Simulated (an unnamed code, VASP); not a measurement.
## Cross-check of MoS2 between VASP and the unnamed code

Wanted: the spread between two codes on one cell, functional and k mesh. The cell is taken from a series of runs on this material, whose earlier steps may have relaxed, scaled, displaced or heated it; both programs get it as it stands.

Program: the unnamed code. Level of theory: plane waves, with VASP 6.6.1 beside it; PBE. Results are calculated unless marked as measured.

## Step 1: Starting point

It takes space group Cmcm (No. 63, orthorhombic). The conventional cell has a = 3.296 Å, b = 5.489 Å, c = 12.324 Å, α = 90.00°, β = 90.00°, γ = 90.00°. Mo has 6 S at 2.40 to 2.43 Å nearest. Nearest to S lie 3 Mo at 2.40 to 2.43 Å. Farther neighbours and most contacts between anions are not listed.

Coordinates:

```xyz
6
Lattice="3.2958 0.0000 0.0000 -1.6479 2.7444 0.0000 0.0000 0.0000 12.3240" Properties=species:S:1:pos:R:3 pbc="T T T"
Mo    0.0000    1.8388    3.0810
Mo    1.6479    0.9056    9.2430
S     0.0000    1.8079    7.7014
S     1.6479    0.9366    1.5394
S     0.0000    1.8079   10.7846
S     1.6479    0.9366    4.6226
```

## Step 2: VASP: G0W0 gap, PBE

Quasiparticle shifts depend on high empty states and on the cores, so they are the hardest test of two PAW sets.

Lines of VASP's logs that name or quote its potential files are left out.

The run reads the wave functions of an earlier VASP run, which isn't shown here.

Input file INCAR:

```
SYSTEM = MoS2
PREC = Accurate
ENCUT = 370
ISMEAR = 0
SIGMA = 0.01
LREAL = .FALSE.
GGA = PE
NBANDS = 432
LASPH = .TRUE.
ALGO = EVGW0
NELMGW = 1
ENCUTGW = 140
NOMEGA = 64
PRECFOCK = Fast
NBANDSGW = 48
LWAVE = .FALSE.
LCHARG = .FALSE.
```

Input file POSCAR:

```
MoS2
1.0
    3.2957600000      0.0000000000      0.0000000000
   -1.6478800000      2.7444345046      0.0000000000
    0.0000000000      0.0000000000     12.3240000000
Mo S
2 4
Direct
    0.3350034018      0.6700068037      0.2500000000
    0.6649965982      0.3299931963      0.7500000000
    0.3293680309      0.6587360618      0.6249108508
    0.6706319691      0.3412639382      0.1249108508
    0.3293680309      0.6587360618      0.8750891492
    0.6706319691      0.3412639382      0.3750891492
```

Input file KPOINTS:

```
Automatic mesh
0
Gamma
6 6 2
0 0 0
```

The projector-augmented-wave data sets are Mo_sv_GW and S_GW (PBE family, release 64).

Launch:

```sh
> mpirun -np 16 vasp_std
```

Numbers of over 12 decimals in the logs are rounded to 6 here.

The log of the run:

```text
[banner, memory and clock lines left out]
running   16 mpi-ranks, on    1 nodes
 distrk:  each k-point on   16 cores,    1 groups
 distr:  one band on    1 cores,   16 groups

 POSCAR found type information on POSCAR MoS
 POSCAR found :  2 types and       6 ions
|                                                                             |
|           W    W    AA    RRRRR   N    N  II  N    N   GGGG   !!!           |
|           W    W   A  A   R    R  NN   N  II  NN   N  G    G  !!!           |
|           W    W  A    A  R    R  N N  N  II  N N  N  G       !!!           |
|           W WW W  AAAAAA  RRRRR   N  N N  II  N  N N  G  GGG   !            |
|           WW  WW  A    A  R   R   N   NN  II  N   NN  G    G                |
|           W    W  A    A  R    R  N    N  II  N    N   GGGG   !!!           |
|                                                                             |
|     For optimal performance we recommend to set                             |
|       NCORE = 2 up to number-of-cores-per-socket                            |
|     NCORE specifies how many cores store one orbital (NPAR=cpu/NCORE).      |
|     This setting can greatly improve the performance of VASP for DFT.       |
|     The default, NCORE=1 might be grossly inefficient on modern             |
|     multi-core architectures or massively parallel machines. Do your [...]  |
|     Unfortunately you need to use the default for GW and RPA                |
|     calculations (for HF NCORE is supported but not extensively tested      |
|     yet).                                                                   |
|                                                                             |

|                                                                             |
|           W    W    AA    RRRRR   N    N  II  N    N   GGGG   !!!           |
|           W    W   A  A   R    R  NN   N  II  NN   N  G    G  !!!           |
|           W    W  A    A  R    R  N N  N  II  N N  N  G       !!!           |
|           W WW W  AAAAAA  RRRRR   N  N N  II  N  N N  G  GGG   !            |
|           WW  WW  A    A  R   R   N   NN  II  N   NN  G    G                |
|           W    W  A    A  R    R  N    N  II  N    N   GGGG   !!!           |
|                                                                             |
|     The default for ENCUTGWSOFT is different in this version of VASP.       |
|     please manually set ENCUTGWSOFT =140 in the INCAR file.                 |
|                                                                             |

 LDA part: xc-table for (Slater+PW92), standard interpolation
 found WAVECAR, reading the header
 POSCAR, INCAR and KPOINTS ok, starting setup
 FFT: planning ... GRIDC
 FFT: planning ... GRID_SOFT
 FFT: planning ... GRID
 reading WAVECAR
 the WAVECAR file was read successfully
 initial charge from wavefunction

 The Fermi energy was updated, please check that it is located mid-gap
 values below the HOMO (VB) or above the LUMO (CB) will cause erroneous energies
 E-fermi :   7.4404

 calculate exact exchange contribution
 the WAVEDER file was read successfully
|                                                                             |
|           W    W    AA    RRRRR   N    N  II  N    N   GGGG   !!!           |
|           W    W   A  A   R    R  NN   N  II  NN   N  G    G  !!!           |
|           W    W  A    A  R    R  N N  N  II  N N  N  G       !!!           |
|           W WW W  AAAAAA  RRRRR   N  N N  II  N  N N  G  GGG   !            |
|           WW  WW  A    A  R   R   N   NN  II  N   NN  G    G                |
|           W    W  A    A  R    R  N    N  II  N    N   GGGG   !!!           |
|                                                                             |
|     Automatic setting of frequency mesh for GW failed. Frequency mesh       |
|     properly not suitable for determining QP energies. Consider             |
|     increasing number of kpoints.                                           |
|                                                                             |

energies w=
    0.000    0.000    0.693    0.000    1.383    0.000    2.071    0.000
    2.754    0.000    3.431    0.000    4.101    0.000    4.764    0.000
    5.418    0.000    6.062    0.000    6.698    0.000    7.325    0.000
    7.943    0.000    8.553    0.000    9.156    0.000    9.751    0.000
   10.340    0.000   10.924    0.000   11.504    0.000   12.081    0.000
   12.656    0.000   13.230    0.000   13.804    0.000   14.381    0.000
   14.962    0.000   15.547    0.000   16.139    0.000   16.740    0.000
   17.351    0.000   17.975    0.000   18.614    0.000   19.270    0.000
   19.945    0.000   20.644    0.000   21.369    0.000   22.125    0.000
   22.915    0.000   23.744    0.000   24.618    0.000   25.544    0.000
   26.529    0.000   27.581    0.000   28.712    0.000   29.933    0.000
   31.260    0.000   32.709    0.000   34.303    0.000   36.067    0.000
   38.037    0.000   40.253    0.000   42.769    0.000   45.653    0.000
   48.999    0.000   52.929    0.000   57.614    0.000   63.296    0.000
   70.333    0.000   79.268    0.000   90.981    0.000  106.989    0.000
  130.145    0.000  166.540    0.000  231.900    0.000  383.135    0.000
 responsefunction array rank=     448
 LDA part: xc-table for (Slater+PW92), standard interpolation

 allocating   4 responsefunctions rank=   448
 shmem allocating  64 responsefunctions rank=   448
 response function shared by NCSHMEM nodes    1
 Doing            4  frequencies on each core in blocks of           64
NQ=   1    0.0000    0.0000    0.0000,
|.........|.........|.........|.........|.........|.........|.........|.........
 performed       2598000 updates of chi_q(r,r)
[... 18 lines left out ...]
|.........|.........|.........|.........|.........|.........|.........|.........
 performed      22804000 updates of chi_q(r,r)
 total number of BLAS operations      31693.46 Gflops
NQ=   7    0.3333    0.1667    0.0000,
|.........|.........|.........|.........|.........|.........|.........|.........
 performed      27310000 updates of chi_q(r,r)
 total number of BLAS operations      38235.38 Gflops
NQ=   8    0.5000    0.1667    0.0000,
|.........|.........|.........|.........|.........|.........|.........|.........
 performed      31816000 updates of chi_q(r,r)
 total number of BLAS operations      44624.63 Gflops
NQ=   9   -0.3333    0.1667    0.0000,
|.........|.........|.........|.........|.........|.........|.........|.........
 performed      35243000 updates of chi_q(r,r)
 total number of BLAS operations      49347.42 Gflops
NQ=  10    0.0000    0.3333    0.0000,
|.........|.........|.........|.........|.........|.........|.........|.........
 performed      38753000 updates of chi_q(r,r)
 total number of BLAS operations      54278.18 Gflops
NQ=  11    0.1667    0.3333    0.0000,
|.........|.........|.........|.........|.........|.........|.........|.........
 performed      43259000 updates of chi_q(r,r)
 total number of BLAS operations      60881.67 Gflops
NQ=  12    0.3333    0.3333    0.0000,
|.........|.........|.........|.........|.........|.........|.........|.........
 performed      46686000 updates of chi_q(r,r)
 total number of BLAS operations      65742.01 Gflops
NQ=  13    0.0000    0.5000    0.0000,
|.........|.........|.........|.........|.........|.........|.........|.........
 performed      49284000 updates of chi_q(r,r)
 total number of BLAS operations      69304.77 Gflops
NQ=  14    0.0000    0.0000    0.5000,
|.........|.........|.........|.........|.........|.........|.........|.........
 performed      51882000 updates of chi_q(r,r)
 total number of BLAS operations      72765.00 Gflops
NQ=  15    0.1667    0.0000    0.5000,
|.........|.........|.........|.........|.........|.........|.........|.........
 performed      56388000 updates of chi_q(r,r)
 total number of BLAS operations      78824.73 Gflops
NQ=  16    0.3333   -0.0000    0.5000,
|.........|.........|.........|.........|.........|.........|.........|.........
 performed      60894000 updates of chi_q(r,r)
 total number of BLAS operations      85123.25 Gflops
NQ=  17    0.5000   -0.0000    0.5000,
|.........|.........|.........|.........|.........|.........|.........|.........
 performed      64072000 updates of chi_q(r,r)
 total number of BLAS operations      89695.23 Gflops
NQ=  18    0.0000    0.1667    0.5000,
|.........|.........|.........|.........|.........|.........|.........|.........
 performed      67582000 updates of chi_q(r,r)
 total number of BLAS operations      94649.56 Gflops
NQ=  19    0.1667    0.1667    0.5000,
|.........|.........|.........|.........|.........|.........|.........|.........
 performed      72088000 updates of chi_q(r,r)
 total number of BLAS operations     100828.11 Gflops
NQ=  20    0.3333    0.1667    0.5000,
|.........|.........|.........|.........|.........|.........|.........|.........
 performed      76594000 updates of chi_q(r,r)
 total number of BLAS operations     107187.05 Gflops
NQ=  21    0.5000    0.1667    0.5000,
|.........|.........|.........|.........|.........|.........|.........|.........
 performed      81100000 updates of chi_q(r,r)
 total number of BLAS operations     113667.68 Gflops
NQ=  22   -0.3333    0.1667    0.5000,
|.........|.........|.........|.........|.........|.........|.........|.........
 performed      84527000 updates of chi_q(r,r)
 total number of BLAS operations     118322.44 Gflops
NQ=  23    0.0000    0.3333    0.5000,
|.........|.........|.........|.........|.........|.........|.........|.........
 performed      88037000 updates of chi_q(r,r)
 total number of BLAS operations     123324.06 Gflops
NQ=  24    0.1667    0.3333    0.5000,
|.........|.........|.........|.........|.........|.........|.........|.........
 performed      92543000 updates of chi_q(r,r)
 total number of BLAS operations     129927.55 Gflops
NQ=  25    0.3333    0.3333    0.5000,
|.........|.........|.........|.........|.........|.........|.........|.........
 performed      95970000 updates of chi_q(r,r)
 total number of BLAS operations     135188.33 Gflops
NQ=  26    0.0000    0.5000    0.5000,
|.........|.........|.........|.........|.........|.........|.........|.........
 performed      98568000 updates of chi_q(r,r)
 total number of BLAS operations     138855.11 Gflops
 resolving degeneracies of screened two electron integrals

 calculate QP shifts <psi_nk| G(iteration)W_0 |psi_nk>: iteration 1
 entering main loop
```

OUTCAR, selected parts (step 2):

```text
ion  position               nearest neighbor table
   1  0.335  0.670  0.250-   4 2.40   6 2.40   4 2.43   6 2.43   4 2.43   6 2.43
   2  0.665  0.330  0.750-   3 2.40   5 2.40   3 2.43   5 2.43   3 2.43   5 2.43
   3  0.329  0.659  0.625-   2 2.40   2 2.43   2 2.43
   4  0.671  0.341  0.125-   1 2.40   1 2.43   1 2.43
   5  0.329  0.659  0.875-   2 2.40   2 2.43   2 2.43
   6  0.671  0.341  0.375-   1 2.40   1 2.43   1 2.43

  LATTYP: Found a base centered orthorhombic cell.
 ALAT       =     3.2957600000
 B/A-ratio  =     1.6654334688
 C/A-ratio  =     3.7393499527

 Subroutine GETGRP returns: Found  8 space group operations
 (whereof  4 operations were pure point group operations)

The static configuration has the point symmetry C_2h.
 The point group associated with its full space group is D_2h.

 Found     26 irreducible k-points:

   k-points           NKPTS =     26   k-points in BZ     NKDIM =     72   number of bands    NBANDS=    432

   dimension x,y,z NGX =    24 NGY =   20 NGZ =   80
   dimension x,y,z NGXF=    48 NGYF=   40 NGZF=  160

   ENCUT  =  370.0 eV  27.19 Ry    5.21 a.u.   5.17  5.02 19.33*2*pi/ulx,y,z

   NELECT =      52.0000    total number of electrons

  energy-cutoff  :      370.00
  volume of cell :      111.47
      direct lattice vectors                 reciprocal lattice vectors
     3.295760000  0.000000000  0.000000000     0.303420152  0.182186895  0.000000000
    -1.647880000  2.744434505  0.000000000     0.000000000  0.364373789  0.000000000
     0.000000000  0.000000000 12.324000000     0.000000000  0.000000000  0.081142486

 k-points in reciprocal lattice and weights: Automatic mesh
   0.00000000  0.00000000  0.00000000       0.014
   0.16666667  0.00000000  0.00000000       0.056
   0.33333333 -0.00000000  0.00000000       0.056
   0.50000000 -0.00000000  0.00000000       0.028
   0.00000000  0.16666667  0.00000000       0.028
   0.16666667  0.16666667  0.00000000       0.056
   0.33333333  0.16666667  0.00000000       0.056
   0.50000000  0.16666667  0.00000000       0.056
  -0.33333333  0.16666667  0.00000000       0.028
[...]
0.33333333  0.33333333  0.50000000       0.028
   0.00000000  0.50000000  0.50000000       0.014

 E-fermi :   7.4404

 QP shifts <psi_nk| G(iteration)W_0 |psi_nk>: iteration 1
 for sc-GW calculations column KS-energies equals QP-energies in previous step
 and V_xc(KS)=  KS-energies - (<T + V_ion + V_H > + <T+V_H+V_ion>^1  + <V_x>^1)
 k-point   1 :       0.0000    0.0000    0.0000
  band No.  KS-energies  QP-energies   sigma(KS)   V_xc(KS)     V^pw_x(r,r')   Z            occupation Imag(sigma)
    ...
     23       4.8152       4.6300     -16.2479     -15.9980     -17.6766       0.7415       2.0000       0.1943
     24       5.9564       5.4900     -14.3596     -13.7377     -16.0881       0.7500       2.0000       0.1907
     25       6.1059       6.0007     -15.5127     -15.3706     -16.3311       0.7407       2.0000       0.1539
     26       7.1037       7.0452     -16.3770     -16.2980     -16.7642       0.7393       2.0000       0.0989
     27       8.8532       9.2990     -14.9665     -15.5633     -10.8945       0.7469       0.0000      -0.2160
     28       8.8809       9.3172     -14.8783     -15.4627     -10.7811       0.7467       0.0000      -0.2183
     29       9.0068       9.3725     -14.8787     -15.3738     -10.9354       0.7386       0.0000      -0.2402
     30       9.0515       9.5052     -15.0137     -15.6237     -10.8679       0.7437       0.0000      -0.2276
    ...

 k-point   2 :       0.1667    0.0000    0.0000
  band No.  KS-energies  QP-energies   sigma(KS)   V_xc(KS)     V^pw_x(r,r')   Z            occupation Imag(sigma)
    ...
     23       4.9381       4.4803     -14.1800     -13.5677     -16.0668       0.7477       2.0000       0.2205
     24       5.8803       5.4299     -14.3680     -13.7658     -16.1099       0.7478       2.0000       0.1905
     25       5.9751       5.8828     -15.7823     -15.6572     -16.7307       0.7380       2.0000       0.1641
     26       6.2685       6.1711     -15.8365     -15.7050     -16.6146       0.7409       2.0000       0.1411
     27       8.4340       8.7966     -14.7185     -15.2060     -10.7708       0.7438       0.0000      -0.2152
     28       8.7321       9.2207     -15.2064     -15.8579     -10.9458       0.7500       0.0000      -0.2189
     29       8.8452       9.2421     -15.1814     -15.7195     -11.1958       0.7376       0.0000      -0.2372
     30       9.0252       9.4763     -15.3681     -15.9764     -11.1515       0.7416       0.0000      -0.2435
    ...

 k-point   3 :       0.3333   -0.0000    0.0000
  band No.  KS-energies  QP-energies   sigma(KS)   V_xc(KS)     V^pw_x(r,r')   Z            occupation Imag(sigma)
    ...
     23       4.9131       4.6148     -15.3720     -14.9699     -17.1539       0.7420       2.0000       0.2198
     24       5.0625       4.6246     -14.5546     -13.9618     -16.5974       0.7386       2.0000       0.2354
     25       5.2760       5.1135     -15.1101     -14.8914     -16.3198       0.7433       2.0000       0.1991
     26       5.5172       5.3876     -15.5025     -15.3278     -16.6407       0.7417       2.0000       0.1855
     27       8.3231       8.7986     -15.8568     -16.5026     -11.7115       0.7363       0.0000      -0.2288
     28       8.4615       8.9422     -15.9371     -16.5904     -11.8100       0.7358       0.0000      -0.2287
     29       8.5361       9.0363     -16.2243     -16.9064     -12.0617       0.7334       0.0000      -0.2371
     30       9.0246       9.5132     -16.2897     -16.9581     -11.8802       0.7312       0.0000      -0.2818
    ...

 k-point   4 :       0.5000   -0.0000    0.0000
  band No.  KS-energies  QP-energies   sigma(KS)   V_xc(KS)     V^pw_x(r,r')   Z            occupation Imag(sigma)
    ...
     23       5.2129       4.8160     -14.6867     -14.1547     -16.4846       0.7460       2.0000       0.2053
     24       5.3772       5.0011     -14.8697     -14.3663     -16.5821       0.7471       2.0000       0.1958
     25       5.5646       5.2840     -14.3822     -14.0094     -15.5448       0.7527       2.0000       0.1739
     26       5.7315       5.5296     -14.9870     -14.7168     -16.0665       0.7473       2.0000       0.1680
     27       8.3188       8.9198     -17.1664     -17.9899     -12.8311       0.7297       0.0000      -0.2388
     28       8.3633       8.9580     -17.1348     -17.9511     -12.7717       0.7285       0.0000      -0.2432
     29       8.8518       9.4242     -17.1585     -17.9491     -12.5351       0.7240       0.0000      -0.2899
     30       9.0043       9.5827     -17.3441     -18.1441     -12.6252       0.7230       0.0000      -0.3060
    ...

[... 4 further parts left out ...]
```

## Going back to the frequency grid

One thing was left open. The log of VASP's run of step 2 says:

```text
 -----------------------------------------------------------------------------
|                                                                             |
|           W    W    AA    RRRRR   N    N  II  N    N   GGGG   !!!           |
|           W    W   A  A   R    R  NN   N  II  NN   N  G    G  !!!           |
|           W    W  A    A  R    R  N N  N  II  N N  N  G       !!!           |
|           W WW W  AAAAAA  RRRRR   N  N N  II  N  N N  G  GGG   !            |
|           WW  WW  A    A  R   R   N   NN  II  N   NN  G    G                |
|           W    W  A    A  R    R  N    N  II  N    N   GGGG   !!!           |
|                                                                             |
|     Automatic setting of frequency mesh for GW failed. Frequency mesh       |
|     properly not suitable for determining QP energies. Consider             |
|     increasing number of kpoints.                                           |
|                                                                             |
 -----------------------------------------------------------------------------
```

With NOMEGA = 64 and the range left to VASP, the grid reaches 383 eV, and near 10 eV its points lie 0.59 eV apart. Its first step, 0.69 eV, is too large beside a starting gap of 0.67 eV. The warning suggests more k points, but the grid itself can be refined on the same mesh. Unless CSHIFT is set, fewer frequencies also mean a wider broadening of the response, and a wide broadening shifts the quasiparticle levels.

The rerun takes more frequencies, sets the end of the grid's dense part (OMEGAMAX), and fixes CSHIFT so that grid and broadening can be tested one at a time. After a fresh ground state and empty bands, the GW step runs with these changes:

```diff
-NOMEGA = 64
+NOMEGA = 384
+MAXMEM = 1400
+OMEGAMAX = 30
+CSHIFT = 0.2
```

MAXMEM only caps each rank's memory. The series that tests it:

| run | NOMEGA | OMEGAMAX (eV) | CSHIFT (eV) | spacing near 10 eV (eV) | grid warning | gap (eV) |
| --- | --- | --- | --- | --- | --- | --- |
| first run | 64 | default | default | 0.59 | yes | 1.221 |
| the same again | 64 | default | default | 0.59 | yes | 1.221 |
| test | 192 | 30 | 0.4 | 0.25 | no | 1.153 |
| test | 192 | 30 | 0.2 | 0.25 | no | 1.143 |
| rerun | 384 | 30 | 0.2 | 0.15 | no | 1.139 |

Doubling the grid from 192 to 384 points moves the gap by 4 meV, and the warning is gone. Halving the broadening from 0.4 to 0.2 eV moves it by 10 meV. So the frequency integration is now good to about 0.02 eV. The first run was on 16 MPI ranks of Intel Xeon Platinum 8488C (Sapphire Rapids), shared host. The new runs used another build of VASP 6.6.1, on 27 MPI ranks of AMD EPYC (Zen 4) in a virtual machine, shared host.

The quasiparticle gap on this mesh is 1.14 eV, not 1.22 eV: the first grid put it 0.08 eV (7 %) too high. The smallest direct gap goes from 1.93 to 1.85 eV. Anything else that rests on VASP's first quasiparticle levels still carries the first grid's error. The reruns keep the bands, response cutoff and k mesh of the first, so they say nothing about convergence in those.

(Part 1 of 2 ends here.)

[Lines on the potential files, build, host, timing and source positions are cut from VASP's logs without a mark.]

[Logs are printed without paths, hosts, clocks, repeated set-up lines and the standing remarks that a program may print on its own settings, such as how far it seeks lower states.]

[Hosts, paths, dates, database ids (printed as entryN), source tags and the programs' standing remarks are cut or masked in the printed files.]

[VASP runs that did not converge can be left out without a line of their own.]
